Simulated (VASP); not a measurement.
# Tm: magnetic orders, part 2 of 3

Wanted: the lowest of several collinear orders of Tm. The start is a cell from a database of measured crystal structures.

VASP 6.6.1, plane waves and PAW; the level of theory is named at each step.

Still holding for the runs below: The magnetic state follows from one typed start and may not be the lowest. The k-mesh is coarse for a metal. Without U or exact exchange the f electrons of Tm come out too delocalised, which can shrink the cell and pin f bands at the Fermi level.

So far, largest spin moment in the PAW sphere (μB): step 2 (magnetic order, start order fm, signs ++++) 1.19.

### 3. Magnetic order, start order AFM 1, signs ++--

This step: PBE, spin-polarised, from moments of both signs; plane waves and PAW (Tm) (VASP 6.6.1).

Contents of INCAR:

```
SYSTEM = Tm
PREC = Accurate
ENCUT = 420
EDIFF = 1E-06
NELM = 150
ISMEAR = 0
SIGMA = 0.05
LREAL = .FALSE.
ALGO = Normal
GGA = PE
NBANDS = 59
ISPIN = 2
MAGMOM = 2 2 -2 -2
LMAXMIX = 6
AMIX = 0.2
BMIX = 1E-04
AMIX_MAG = 0.8
BMIX_MAG = 1E-04
LORBIT = 11
LWAVE = .FALSE.
LCHARG = .TRUE.
KPAR = 2
```

Contents of POSCAR:

```
Tm
1.0
    3.5375000000      0.0000000000      0.0000000000
   -1.7687500000      3.0635648659      0.0000000000
    0.0000000000      0.0000000000     11.1092000000
Tm
4
Direct
    0.6666666667      0.3333333333      0.3750000000
    0.6666666667      0.3333333333      0.8750000000
    0.3333333333      0.6666666667      0.1250000000
    0.3333333333      0.6666666667      0.6250000000
```

Contents of KPOINTS:

```
Automatic mesh
0
Gamma
6 6 2
0 0 0
```

Potentials, in the order of the species: Tm (PBE family, release 64).

Started as:

```
mpirun -np 2 vasp_std
```

What it wrote:

```text
[... set-up lines as in an earlier step ...]
 entering main loop
       N       E                     dE             d eps       ncg     rms          rms(c)
DAV:   1     0.104663715059E+04    0.10466E+04   -0.19811E+04  4681   0.769E+03
DAV:   2     0.304704840911E+03   -0.74193E+03   -0.66757E+03  5099   0.140E+03
DAV:   3     0.527151878613E+02   -0.25199E+03   -0.24343E+03  3939   0.347E+02
[... 31 lines left out ...]
DAV:  35    -0.154197637448E+02   -0.89228E-05   -0.60046E-05  5816   0.113E-01    0.102E-01
DAV:  36    -0.154197682638E+02   -0.45190E-05   -0.62243E-06  3474   0.569E-02    0.115E-01
DAV:  37    -0.154197687340E+02   -0.47014E-06   -0.25277E-06  2241   0.572E-02
   1 F= -.15419769E+02 E0= -.15375792E+02  d E =-.879534E-01  mag=    -0.0000
```

The job ended after 5.1 min (2 MPI ranks of AMD EPYC 7R43, shared host; peak memory 0.57 GiB; 10 min of CPU time).

OUTCAR, selected parts (step 3):

```text
 Found     14 irreducible k-points:

   NELECT =      92.0000    total number of electrons

 E-fermi :   2.2233
[... 56 lines left out ...]
     47       2.2262      0.46758
     48       2.2282      0.44485
     49       2.3070      0.00895
     50       2.6207      0.00000
    ...

  Total        1.0096822      1.0096822      3.2379275      0.0000000     -0.0000000      0.0000000
  in kB       13.4365867     13.4365867     43.0894937      0.0000000     -0.0000000      0.0000000
  external PRESSURE =      23.3208890 kB  Pullay stress =       0.0000000 kB

 POSITION                                       TOTAL-FORCE (eV/Angst)
 -----------------------------------------------------------------------------------
      1.76875      1.02119      4.16595        -0.000000     -0.000000      0.000000
      1.76875      1.02119      9.72055        -0.000000      0.000000      0.000000
     -0.00000      2.04238      1.38865         0.000000      0.000000      0.000000
     -0.00000      2.04238      6.94325         0.000000     -0.000000      0.000000
 -----------------------------------------------------------------------------------
    total drift:                                0.000000     -0.000000      0.000000

  FREE ENERGIE OF THE ION-ELECTRON SYSTEM (eV)
  ---------------------------------------------------
  free  energy   TOTEN  =       -15.4197687340 eV

  energy  without entropy=      -15.3318153252  energy(sigma->0) =      -15.37579203

 total charge
# of ion       s       p       d       f       tot
--------------------------------------------------
    1        2.220   5.941   0.412  12.517  21.090
    2        2.220   5.941   0.412  12.517  21.090
    3        2.220   5.941   0.412  12.517  21.090
    4        2.220   5.941   0.412  12.517  21.090
--------------------------------------------------
tot          8.878  23.764   1.648  50.067  84.358

 magnetization (x)
# of ion       s       p       d       f       tot
--------------------------------------------------
    1        0.004  -0.015   0.009   1.249   1.248
    2        0.004  -0.015   0.009   1.249   1.248
    3       -0.004   0.015  -0.009  -1.249  -1.248
    4       -0.004   0.015  -0.009  -1.249  -1.248
--------------------------------------------------
tot          0.000   0.000   0.000   0.000   0.000

[... 9 parts as in an earlier step ...]

[... 4 further parts left out ...]
```

Numbers from this step:

| Item | Value |
| --- | --- |
| electronic cycles | 37 |
| free energy (TOTEN) | -15.42 eV |
| energy at zero smearing | -15.38 eV |
| Fermi energy | 2.223 eV |

Spin moment in the PAW sphere by atom:

| atom | spin moment in the PAW sphere (μB) |
| --- | --- |
| Tm1 | 1.25 |
| Tm2 | 1.25 |
| Tm3 | -1.25 |
| Tm4 | -1.25 |

Spin density in the ac plane at fractional y = 0.333, with atoms of Tm within 0.2 Å of it.

Values in e/Å³, 24 rows by 14 columns, each cell a mean:
```
0.0 0.0 0.0 0.0 0.0 0.0 0.0 0.0 0.0 0.0 0.0 0.0 0.0 0.0
0.0 0.0 0.0 0.0 0.0 0.0 0.0 0.1 0.4 0.6 0.5 0.2 0.1 0.0
0.0 0.0 0.0 0.0 0.0 0.0 0.0 0.5 1.3 1.8 1.6 0.8 0.2 0.0
0.0 0.0 0.0 0.0 0.0 0.0 0.0 0.4 0.9 1.3 1.1 0.6 0.2 0.0
0.0 0.0 0.0 0.0 0.0 0.0 0.0 0.0 0.1 0.2 0.2 0.0 0.0 0.0
0.0 0.0 0.0 0.0 0.0 0.0 0.0 0.0 0.0 0.0 0.0 0.0 0.0 0.0
0.0 0.0 0.0 0.0 0.0 0.0 0.0 0.0 0.0 0.0 0.0 0.0 0.0 0.0
0.0 0.0 0.0 0.0 0.0 0.0 0.0 0.0 0.0 0.0 0.0 0.0 0.0 0.0
0.0 0.0 0.0 0.0 0.0 0.0 0.0 0.0 0.0 0.0 0.0 0.0 0.0 0.0
0.0 0.0 0.0 0.0 0.0 0.0 0.0 0.0 0.0 0.0 0.0 0.0 0.0 0.0
0.0 0.0 0.0 0.0 0.0 0.0 0.0 0.0 0.0 0.0 0.0 0.0 0.0 0.0
0.0 0.0 0.0 0.0 0.0 0.0 0.0 0.0 0.0 0.0 0.0 0.0 0.0 0.0
0.0 0.0 0.0 0.0 0.0 0.0 0.0 0.0 0.0 0.0 0.0 0.0 0.0 0.0
0.0 0.0 0.0 0.0 0.0 0.0 0.0 0.1 0.4 0.6 0.5 0.2 0.1 0.0
0.0 0.0 0.0 0.0 0.0 0.0 0.0 0.5 1.3 1.8 1.6 0.8 0.2 0.0
0.0 0.0 0.0 0.0 0.0 0.0 0.0 0.4 0.9 1.3 1.1 0.6 0.2 0.0
0.0 0.0 0.0 0.0 0.0 0.0 0.0 0.0 0.1 0.2 0.2 0.0 0.0 0.0
0.0 0.0 0.0 0.0 0.0 0.0 0.0 0.0 0.0 0.0 0.0 0.0 0.0 0.0
0.0 0.0 0.0 0.0 0.0 0.0 0.0 0.0 0.0 0.0 0.0 0.0 0.0 0.0
0.0 0.0 0.0 0.0 0.0 0.0 0.0 0.0 0.0 0.0 0.0 0.0 0.0 0.0
0.0 0.0 0.0 0.0 0.0 0.0 0.0 0.0 0.0 0.0 0.0 0.0 0.0 0.0
0.0 0.0 0.0 0.0 0.0 0.0 0.0 0.0 0.0 0.0 0.0 0.0 0.0 0.0
0.0 0.0 0.0 0.0 0.0 0.0 0.0 0.0 0.0 0.0 0.0 0.0 0.0 0.0
0.0 0.0 0.0 0.0 0.0 0.0 0.0 0.0 0.0 0.0 0.0 0.0 0.0 0.0
```
Columns run along a (3.5 Å), rows up along c (11.1 Å). Atoms in or near the plane, at fractional coordinates: Tm at (0.67, 0.37), Tm at (0.67, 0.87).

Valence density in the ac plane at fractional y = 0.333, with atoms of Tm within 0.2 Å of it. It is the smooth field of the valence electrons, not physical close to the nuclei.

Ten steps, logarithmic in the rise over the least value, from '0' (0 e/Å³) to '9' (20 e/Å³), each cell a mean:
```
00000001232210
00000135777642
10000258999863
00000147899863
00000013565421
00000000111000
00000000000000
01110000000000
12221000000000
11211000000000
00000000000000
00000000000000
00000001232210
00000135777642
10000258999863
00000147899863
00000013565421
00000000111000
00000000000000
01110000000000
12221000000000
11211000000000
00000000000000
00000000000000
```
Columns run along a (3.5 Å), rows up along c (11.1 Å). Atoms in or near the plane, at fractional coordinates: Tm at (0.67, 0.37), Tm at (0.67, 0.87).

The largest moment at the end is 1.25 μB, and the cell's total moment is 0.00 μB.

### 4. Magnetic order, start order AFM 2, signs +-+-

INCAR, as its differences from that of step 3:

```diff
@@ -12,3 +12,3 @@
 ISPIN = 2
-MAGMOM = 2 2 -2 -2
+MAGMOM = 2 -2 2 -2
 LMAXMIX = 6
@@ -20,3 +20,3 @@
 LWAVE = .FALSE.
-LCHARG = .TRUE.
+LCHARG = .FALSE.
 KPAR = 2
```

POSCAR is that of step 3.

KPOINTS is that of step 3.

Started as:

```
mpirun -np 2 vasp_std
```

What it wrote:

```text
[... set-up lines as in an earlier step ...]
 entering main loop
       N       E                     dE             d eps       ncg     rms          rms(c)
DAV:   1     0.104271397483E+04    0.10427E+04   -0.20131E+04  4697   0.769E+03
DAV:   2     0.305666318853E+03   -0.73705E+03   -0.66197E+03  5041   0.138E+03
DAV:   3     0.528217814922E+02   -0.25284E+03   -0.24435E+03  3955   0.352E+02
DAV:   4     0.199300551193E+01   -0.50829E+02   -0.49190E+02  5135   0.156E+02
[...]
DAV:  78    -0.154559719641E+02   -0.31539E-05   -0.28406E-06  2128   0.525E-02    0.417E-01
DAV:  79    -0.154559737633E+02   -0.17992E-05   -0.27685E-06  2317   0.212E-02    0.422E-01
DAV:  80    -0.154559734150E+02    0.34838E-06   -0.49484E-06  1850   0.734E-02
   1 F= -.15455973E+02 E0= -.15414170E+02  d E =-.836073E-01  mag=    -0.0000
```

It took 9.9 min on 2 MPI ranks; peak memory 0.58 GiB.

From OUTCAR (step 4):

```text
  Total        1.1496605      1.1496605      3.1504269      0.0000000      0.0000000      0.0000000
  in kB       15.2993819     15.2993819     41.9250580      0.0000000      0.0000000      0.0000000
  external PRESSURE =      24.1746073 kB  Pullay stress =       0.0000000 kB

 POSITION                                       TOTAL-FORCE (eV/Angst)
 -----------------------------------------------------------------------------------
      1.76875      1.02119      4.16595        -0.000000      0.000000     -0.026467
      1.76875      1.02119      9.72055        -0.000000      0.000000     -0.026467
     -0.00000      2.04238      1.38865         0.000000      0.000000      0.026467
     -0.00000      2.04238      6.94325         0.000000      0.000000      0.026467
 -----------------------------------------------------------------------------------
    total drift:                               -0.000000      0.000000     -0.000000

  FREE ENERGIE OF THE ION-ELECTRON SYSTEM (eV)
  ---------------------------------------------------
  free  energy   TOTEN  =       -15.4559734150 eV

  energy  without entropy=      -15.3723661323  energy(sigma->0) =      -15.41416977

 magnetization (x)
# of ion       s       p       d       f       tot
--------------------------------------------------
    1        0.003  -0.029  -0.027   1.256   1.204
    2       -0.003   0.029   0.027  -1.256  -1.204
    3        0.003  -0.029  -0.027   1.256   1.204
    4       -0.003   0.029   0.027  -1.256  -1.204
--------------------------------------------------
tot          0.000   0.000   0.000   0.000   0.000

[... 2 parts as in an earlier step ...]

[... 1 further part left out ...]
[key lines of the parts left out:]
E-fermi :   2.2206
```

EDIFF was met while the residual of the charge density, rms(c), still stood at 0.04, so the density had not settled and the numbers of this run are doubtful.

The largest moment at the end is 1.20 μB, and the cell's total moment is 0.00 μB.

### 5. Magnetic order, start order ferri 3, signs +++-

INCAR, as its differences from that of step 4:

```diff
@@ -12,3 +12,3 @@
 ISPIN = 2
-MAGMOM = 2 -2 2 -2
+MAGMOM = 2 2 2 -2
 LMAXMIX = 6
```

POSCAR is that of step 4.

KPOINTS is that of step 4.

Started as:

```
mpirun -np 2 vasp_std
```

What it wrote:

```text
[... set-up lines as in an earlier step ...]
 entering main loop
       N       E                     dE             d eps       ncg     rms          rms(c)
DAV:   1     0.105272375915E+04    0.10527E+04   -0.19874E+04  4694   0.770E+03
DAV:   2     0.302297311931E+03   -0.75043E+03   -0.67574E+03  5178   0.141E+03
DAV:   3     0.511865392264E+02   -0.25111E+03   -0.24234E+03  4003   0.344E+02
DAV:   4     0.109203937382E+01   -0.50094E+02   -0.48457E+02  5299   0.154E+02
[...]
DAV:   8    -0.286679712093E+03   -0.99246E+01   -0.33338E+02  6324   0.191E+02    0.755E+02
DAV:   9    -0.326060839645E+03   -0.39381E+02   -0.11288E+02  6568   0.832E+01    0.607E+02
DAV:  10    -0.576748079656E+02    0.26839E+03   -0.11551E+02  5274   0.380E+02    0.464E+02
[... 130 further cycles ...]
DAV: 141    -0.158024714426E+02    0.61426E+00   -0.13103E-01  5813   0.102E+01    0.324E+01
DAV: 142    -0.161742782157E+02   -0.37181E+00   -0.27927E-01  5824   0.941E+00    0.368E+01
DAV: 143    -0.160677930569E+02    0.10649E+00   -0.32115E-02  5864   0.574E+00    0.378E+01
DAV: 144    -0.160620863499E+02    0.57067E-02   -0.18650E-02  6264   0.345E+00    0.388E+01
[...]
DAV: 148    -0.165614521223E+02   -0.13268E+00   -0.86073E-03  6056   0.309E+00    0.422E+01
DAV: 149    -0.165807104844E+02   -0.19258E-01   -0.15954E-03  6397   0.131E+00    0.423E+01
DAV: 150    -0.165769967995E+02    0.37137E-02   -0.83497E-04  6464   0.591E-01
 -----------------------------------------------------------------------------
|                                                                             |
|           W    W    AA    RRRRR   N    N  II  N    N   GGGG   !!!           |
|           W    W   A  A   R    R  NN   N  II  NN   N  G    G  !!!           |
|           W    W  A    A  R    R  N N  N  II  N N  N  G       !!!           |
|           W WW W  AAAAAA  RRRRR   N  N N  II  N  N N  G  GGG   !            |
|           WW  WW  A    A  R   R   N   NN  II  N   NN  G    G                |
|           W    W  A    A  R    R  N    N  II  N    N   GGGG   !!!           |
|                                                                             |
|     The electronic self-consistency was not achieved in the given           |
|     number of steps (NELM). The forces and other quantities evaluated       |
|     might not be reliable so examine the results carefully. If you find     |
|     spurious results, we suggest increasing NELM, if you were close to      |
|     convergence or switching to a different ALGO or adjusting the           |
|     density mixing parameters otherwise.                                    |
|                                                                             |
 -----------------------------------------------------------------------------

   1 F= -.16576997E+02 E0= -.16563712E+02  d E =-.265696E-01  mag=     0.0012
```

Run time: 18 min. Hardware: 2 MPI ranks; peak memory 0.59 GiB.

Parts of OUTCAR (step 5):

```text
 spin component 1
 k-point     1 :       0.0000    0.0000    0.0000
  band No.  band energies     occupation
    ...
     43       2.3021      1.00000
     44       2.3947      0.99999
     45       2.3948      0.99999
     46       2.4055      0.99998
     47       2.4061      0.99997
     48       2.6655      0.00051
     49       3.5550      0.00000
     50       4.0538      0.00000
     51       4.0966      0.00000
     52       4.9642      0.00000
    ...

 k-point     2 :       0.1667   -0.0000    0.0000
  band No.  band energies     occupation
    ...
     43       2.3046      1.00000
     44       2.3407      1.00000
     45       2.3442      1.00000
     46       2.3919      1.00000
     47       2.4094      0.99996
     48       2.6714      0.00028
     49       3.1087      0.00000
     50       3.6783      0.00000
     51       3.7291      0.00000
     52       4.0336      0.00000
    ...

  Total       25.8420226     25.8420226   -245.9712675      0.0000000     -0.0000000      0.0000000
  in kB      343.8988875    343.8988875  -3273.3213805      0.0000000     -0.0000000      0.0000000
  external PRESSURE =    -861.8412019 kB  Pullay stress =       0.0000000 kB

 POSITION                                       TOTAL-FORCE (eV/Angst)
 -----------------------------------------------------------------------------------
      1.76875      1.02119      4.16595         0.000000     -0.000000     -2.889974
      1.76875      1.02119      9.72055         0.000000     -0.000000      2.889974
     -0.00000      2.04238      1.38865         0.000000      0.000000     -0.000000
     -0.00000      2.04238      6.94325        -0.000000      0.000000     -0.000000
 -----------------------------------------------------------------------------------
    total drift:                               -0.000798      0.000461      0.000000

  FREE ENERGIE OF THE ION-ELECTRON SYSTEM (eV)
  ---------------------------------------------------
  free  energy   TOTEN  =       -16.5769967995 eV

  energy  without entropy=      -16.5504272172  energy(sigma->0) =      -16.56371201

 magnetization (x)
# of ion       s       p       d       f       tot
--------------------------------------------------
    1       -0.003   0.028   0.033  -0.373  -0.315
    2       -0.003   0.028   0.033  -0.373  -0.315
    3        0.003   0.001   0.051   0.097   0.152
    4        0.003  -0.012   0.006   3.221   3.218
--------------------------------------------------
tot          0.000   0.045   0.123   2.572   2.740

[... 9 parts as in an earlier step ...]

[... 15 further parts left out ...]
[key lines of the parts left out:]
E-fermi :   2.5494
```

The electronic loop did not meet EDIFF within NELM cycles, so this run is left out of the comparison.

### A fault in the set-up: the electronic cycle stopped too early and LASPH was left off

The electronic cycle of the single point in step 4 ended like this:

```text
DAV:  78    -0.154559719641E+02   -0.31539E-05   -0.28406E-06  2128   0.525E-02    0.417E-01
DAV:  79    -0.154559737633E+02   -0.17992E-05   -0.27685E-06  2317   0.212E-02    0.422E-01
DAV:  80    -0.154559734150E+02    0.34838E-06   -0.49484E-06  1850   0.734E-02
```

It met EDIFF = 1e-06 eV while the density's residual, rms(c) in the last column, was still 0.042. EDIFF only tests the change in energy from one step to the next, and that can pause while the density is still moving.

The input of the same run doesn't set LASPH, which is off by default. Inside the PAW spheres, exchange and correlation then miss part of what the density's non-spherical shape contributes. That usually matters most for d and f shells, such as those of Tm, and VASP doesn't warn of it.

The rerun has a tighter EDIFF and turns LASPH on. Its thresholds are tighter too, and the first input is also run with tightened thresholds, to tell their effect from the setting's. Gentler mixing helps it to converge. Changes to INCAR:

```diff
-EDIFF = 1E-06
+EDIFF = 1E-09
-NELM = 150
+NELM = 300
-AMIX = 0.2
+AMIX = 0.1
-BMIX = 1E-04
+BMIX = 1
-AMIX_MAG = 0.8
+AMIX_MAG = 0.4
-BMIX_MAG = 1E-04
+BMIX_MAG = 1
-KPAR = 2
+KPAR = 4
+AMIN = 0.01
+LASPH = .TRUE.
```

KPAR shares the k points among the ranks. Before and after:

| run | EDIFF (eV) | last rms(c) | LASPH | largest atomic moment (μB) | largest force (eV/Å) | wall time |
| --- | --- | --- | --- | --- | --- | --- |
| first run | 1e-06 | 4.2e-02 | off | 1.204 | 0.026 | 9.9 min |
| tighter thresholds and a steadier solver | 1e-08 | 7.1e-04 | off | 1.203 | 0.025 | 13 min |
| test | 1e-08 | 5.5e-04 | on | 1.254 | 0.071 | 8.6 min |
| rerun | 1e-09 | 1.3e-05 | on | 1.254 | 0.071 | 10 min |

The last two rows agree within 0.001 μB and 0.001 eV/Å, so these results are converged in these settings to about that. The first run was on 2 MPI ranks of AMD EPYC 7R43 (Zen 3), shared host. The new runs used another build of VASP 6.6.1, on 4 MPI ranks of AMD EPYC (Zen 4) in a virtual machine, shared host.

The same test was made on these other runs of the study:

| run | quantity | first | rerun | wall time, on various hosts |
| --- | --- | --- | --- | --- |
| PBE single point, MAGMOM 2 2 -2 -2 (step 3), with tighter thresholds too in the rerun | pressure (GPa) | 2.33 | 2.60 | 5.1 min (2 ranks) → 4.2 min (4 ranks) |
|  | largest atomic moment (μB) | 1.248 | 1.303 |  |

The largest atomic moment goes from 1.204 to 1.254 μB (+4.2 %) and the largest force goes from 0.026 to 0.071 eV/Å. Single force components change by up to 0.045 eV/Å. An open f shell has many self-consistent states close together, and a small change of settings can tip a run from one into another. So part of these changes can be a change of state, and no run here is shown to hold the lowest.

### Going back to the run that failed

The single point in step 5 didn't reach self-consistency in the 150 steps that NELM allowed. Late in its longest cycle it stood at:

```text
DAV: 148    -0.165614521223E+02   -0.13268E+00   -0.86073E-03  6056   0.309E+00    0.422E+01
DAV: 149    -0.165807104844E+02   -0.19258E-01   -0.15954E-03  6397   0.131E+00    0.423E+01
DAV: 150    -0.165769967995E+02    0.37137E-02   -0.83497E-04  6464   0.591E-01
```

VASP says so:

```text
|     The electronic self-consistency was not achieved in the given           |
|     number of steps (NELM). The forces and other quantities evaluated       |
|     might not be reliable so examine the results carefully. If you find     |
|     spurious results, we suggest increasing NELM, if you were close to      |
|     convergence or switching to a different ALGO or adjusting the           |
|     density mixing parameters otherwise.                                    |
```

The new tries, beside the failed run:

| run | outcome | wall time |
| --- | --- | --- |
| first run | not converged after 150 cycles | 18 min |
| the same settings | not converged after 150 cycles | 4.4 min |
| more electronic steps | stopped with an error | 7.2 min |
| gentler mixing of the density and more electronic steps | not converged after 400 cycles | 12 min |
| direct minimisation of the orbitals in place of density mixing and more electronic steps | converged after 276 cycles | 6.7 min |

The first run was on 2 MPI ranks of AMD EPYC 7R43 (Zen 3), shared host. The new runs used another build of VASP 6.6.1, on 8 MPI ranks of AMD EPYC (Zen 4) in a virtual machine, shared host. The input that converged differs from the first in these lines:

```diff
-NELM = 150
+NELM = 400
-ALGO = Normal
+ALGO = All
+ISEARCH = 1
```

VASP rounds the bands to 60 for these ranks. Started by `mpirun -np 8 vasp_std`, it ends with:

```text
CGA: 274    -0.154621147538E+02   -0.55682E-06   -0.52912E-06   840   0.672E-04  -0.399E-05
 gam= 0.525 g(H,U,f)=  0.178E-04 0.255E-04 0.239E-04 ort(H,U,f) = 0.378E-04 0.950E-06-0.427E-04
 gam= 0.525 trial= 0.021  step=  0.0380 mean=  0.0209
CGA: 275    -0.154621160299E+02   -0.12762E-05   -0.12381E-05   840   0.134E-03   0.444E-05
 gam= 1.988 g(H,U,f)=  0.133E-04 0.914E-04 0.290E-04 ort(H,U,f) = 0.214E-04-0.146E-04-0.228E-05
 gam= 1.988 trial= 0.023  step=  0.0089 mean=  0.0226
CGA: 276    -0.154621166373E+02   -0.60738E-06   -0.63191E-06   840   0.498E-04   0.360E-05
 gam= 0.372 g(H,U,f)=  0.976E-05 0.138E-04 0.262E-04 ort(H,U,f) = 0.220E-04-0.123E-04-0.615E-05
 gam= 0.372 trial= 0.021  step=  0.0072 mean=  0.0213
 final diagonalization occupied
   1 F= -.15462117E+02 E0= -.15421587E+02  d E =-.810601E-01  mag=     2.1930
```

Among its results: energy -15.4216 eV; no gap; pressure 2.45 GPa; moment of the cell 2.193 μB. The atoms that started with a large moment end with +1.21, +1.21, +1.17 and -1.22 μB. A cycle that is hard to converge can have several self-consistent states close together, and this doesn't show that it found the lowest.

[end of part 2 of 3]

[Lines on the potential files, build, host, timing and source positions are cut from VASP's logs without a mark.]

[Logs are printed without paths, hosts, clocks, repeated set-up lines and the standing remarks that a program may print on its own settings, such as how far it seeks lower states.]

[Hosts, paths, dates, database ids (printed as entryN), source tags and the programs' standing remarks are cut or masked in the printed files.]

[In band tables of VASP the shares of atoms and orbitals are scaled to a sum of 1 inside the atoms' spheres.]

[Runs that stopped without an error message from VASP are left out.]
